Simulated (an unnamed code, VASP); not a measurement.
# SnO2 in two plane-wave programs, part 2 of 2

Aim: how closely do two programs agree when they are given the same cell, functional and k mesh? Of the first pair: The structure shown is the end of the unnamed-code relaxation below.

VASP 6.6.1 and the unnamed code.

So far: The starting structure; the unnamed code: relaxation, PBE; VASP: single point, PBE, relaxed cell, pair 1; Comparison.

### Step 6. VASP: single point, PBE, start cell, pair 2

Level of this step: PBE; plane waves and PAW (Sn_d, O) (VASP).

The same cell, functional, mesh and smearing now go to VASP, with its own data sets.

INCAR reads:

```
SYSTEM = SnO2
PREC = Accurate
ENCUT = 520
EDIFF = 1E-06
NELM = 120
ISMEAR = 0
SIGMA = 0.1
LREAL = .FALSE.
ALGO = Normal
GGA = PE
NBANDS = 19
LORBIT = 11
LWAVE = .FALSE.
LCHARG = .FALSE.
ISIF = 2
LDIPOL = .TRUE.
IDIPOL = 3
DIPOL = 0.5 0.5 0.353
LVHAR = .TRUE.
LASPH = .TRUE.
GGA_COMPAT = .FALSE.
EFERMI = MIDGAP
NELMDL = -8
KPAR = 2
```

POSCAR reads:

```
SnO2
1.0
    3.3199970000      0.0000000000      0.0000000000
   -1.6599990000      2.8752020000      0.0000000000
    0.0000000000      0.0000000000     28.3080000000
Sn O
1 2
Direct
    0.0000000000      0.0000000000      0.3532570298
    0.3333333758      0.6666665507      0.3930690971
    0.6666669254      0.3333334493      0.3134449626
```

KPOINTS reads:

```
Automatic mesh
0
Gamma
9 9 1
0 0 0
```

Potentials, in the order of the species: Sn_d and O (PBE family, release 64).

Command:

```console
$ mpirun -np 2 vasp_std
```

Numbers of over 12 decimals in the logs are rounded to 6 here.

The log of the run:

```text
[... set-up lines as in an earlier step ...]
 entering main loop
       N       E                     dE             d eps       ncg     rms          rms(c)
DAV:   1     0.225646389489E+03    0.22565E+03   -0.11539E+04   544   0.110E+03
DAV:   2     0.160348001989E+02   -0.20961E+03   -0.20298E+03   623   0.263E+02
DAV:   3    -0.196265756070E+02   -0.35661E+02   -0.35458E+02   566   0.127E+02
DAV:   4    -0.206146257586E+02   -0.98805E+00   -0.98720E+00   612   0.255E+01
[...]
DAV:  19    -0.178626417513E+02   -0.13207E-04   -0.20877E-07   479   0.288E-03    0.300E-04
DAV:  20    -0.178626444108E+02   -0.26595E-05   -0.30300E-08   485   0.114E-03    0.451E-04
DAV:  21    -0.178626448904E+02   -0.47962E-06   -0.69620E-09   481   0.599E-04
   1 F= -.17862645E+02 E0= -.17862645E+02  d E =-.149650E-47
```

OUTCAR, selected parts (step 6):

```text
  Total       -4.2458467     -4.2458475     -3.7647932      0.0000007      0.0000000      0.0000000
  in kB      -25.1744306    -25.1744351    -22.3221732      0.0000044      0.0000000      0.0000000
  external PRESSURE =     -24.2236796 kB  Pullay stress =       0.0000000 kB

 POSITION                                       TOTAL-FORCE (eV/Angst)
 -----------------------------------------------------------------------------------
      0.00000      0.00000     10.00000         0.000000      0.000000     -0.000000
      0.00000      1.91680     11.12700         0.000000     -0.000000     -1.645886
      1.66000      0.95840      8.87300        -0.000000      0.000000      1.645886
 -----------------------------------------------------------------------------------
    total drift:                               -0.001171      0.000000      0.000037

  FREE ENERGIE OF THE ION-ELECTRON SYSTEM (eV)
  ---------------------------------------------------
  free  energy   TOTEN  =       -17.8626448904 eV

  energy  without entropy=      -17.8626448904  energy(sigma->0) =      -17.86264489

[... 1 part as in an earlier step ...]

[... 2 further parts left out ...]
[key lines of the parts left out:]
E-fermi :  -5.6408
```

The run ends at a pressure of -2.42 GPa, with forces up to 1.6 eV/Å.

### Step 7. Comparison

What differs besides the data sets and the points named for the pairs above, as far as they apply: the unnamed code takes its cutoff from its data sets, VASP runs at 520 eV. Total energies have different zeros and are not compared.

Forces (eV/Å; atoms numbered as in POSCAR):

```
atom       unnamed x, y, z          VASP x, y, z
 Sn1   0.000, 0.000, 0.000   0.000, 0.000, 0.000
  O2  0.000, 0.000, -1.693  0.000, 0.000, -1.646
  O3   0.000, 0.000, 1.693   0.000, 0.000, 1.646
```

The forces differ by 22 meV/Å r.m.s., which is 2.9 % of the r.m.s. force of 0.776 eV/Å (both taken over all components). Where the cell holds vacuum, a pressure given here is an average over it and none of the material.

### Step 8. The unnamed code: relaxation, PBE

This run makes the geometry at which the two programs are then compared.

The structure compared here is the end of the unnamed-code relaxation.

This is the run of step 5 again, met here at its other cell.

### Step 9. VASP: single point, PBE, relaxed cell, pair 3

The same cell, functional, mesh and smearing now go to VASP, with its own data sets.

INCAR is that of step 6.

POSCAR reads:

```
SnO2
1.0
    3.2272770113      0.0000000000      0.0000000000
   -1.6136385057      2.7949038768      0.0000000000
    0.0000000000      0.0000000000     28.3080000000
Sn O
1 2
Direct
    0.0000000000      0.0000000000      0.3532570298
    0.3333333333      0.6666666667      0.3889838098
    0.6666666667      0.3333333333      0.3175302498
```

KPOINTS is that of step 6.

Command:

```console
$ mpirun -np 2 vasp_std
```

The log of the run:

```text
[... set-up lines as in an earlier step ...]
 entering main loop
       N       E                     dE             d eps       ncg     rms          rms(c)
DAV:   1     0.243335164024E+03    0.24334E+03   -0.11638E+04   528   0.112E+03
DAV:   2     0.160989712214E+02   -0.22724E+03   -0.21851E+03   628   0.269E+02
[... 22 cycles as in an earlier step ...]
   1 F= -.18182923E+02 E0= -.18182923E+02  d E =-.252841E-75
```

Hardware: 2 MPI ranks of AMD EPYC 9R45 (Zen 5), shared host.

From OUTCAR (step 9):

```text
[... 6 parts as in an earlier step ...]

[... 1 further part left out ...]
[key lines of the parts left out:]
E-fermi :  -5.0751
```

The run ends at a pressure of 0.10 GPa, with forces up to 0.056 eV/Å.

### Step 10. Side by side

The two programs side by side:

```csv
quantity,unnamed code,VASP,difference
gap on the k mesh (eV),2.620,2.598,+0.022
```

Forces (eV/Å; atoms numbered as in POSCAR):

```csv
atom,"unnamed code x, y, z","VASP x, y, z"
Sn1,"0.000, 0.000, 0.000","0.000, 0.000, 0.000"
O2,"0.000, 0.000, 0.000","0.000, 0.000, 0.056"
O3,"0.000, 0.000, 0.000","0.000, 0.000, -0.056"
```

The forces differ by 26 meV/Å r.m.s., where the r.m.s. force is 0.000 eV/Å in the unnamed code and 0.026 eV/Å in VASP: the atoms lie near their places of rest in the unnamed code, so a percentage would say little (all taken over all components). A gap on the mesh is an upper bound, since the band edges may lie between its points. Where the cell holds vacuum, a pressure given here is an average over it and none of the material.

### Step 11. Outcome

```yaml
r_m_s_force_difference_single_point_pbe_relaxed_cell_pair_1: 26 meV/Å
r_m_s_force_difference_single_point_pbe_start_cell_pair_2: 2.9 % of the r.m.s. force
r_m_s_force_difference_single_point_pbe_relaxed_cell_pair_3: 26 meV/Å
```

**Reading.** The r.m.s. force difference is 26 meV/Å (single point, PBE, relaxed cell, pair 1), beyond the 12 meV/Å picked in this series as the mark of a large difference. What causes the difference of the single point, PBE, relaxed cell, pair 1 pair stays open here. What causes the difference of the single point, PBE, relaxed cell, pair 3 pair stays open here. Pairs 1 and 3 hold one cell, so they aren't independent. 4 further pairs of this series are not shown here. Such differences can come from data sets, numerical settings and the points named under the comparisons, not from the functional's error against experiment.

[Lines on the potential files, build, host, timing and source positions are cut from VASP's logs without a mark.]

[Logs are printed without paths, hosts, clocks, repeated set-up lines and the standing remarks that a program may print on its own settings, such as how far it seeks lower states.]

[Hosts, paths, dates, database ids (printed as entryN), source tags and the programs' standing remarks are cut or masked in the printed files.]

[VASP runs that did not converge can be left out without a line of their own.]
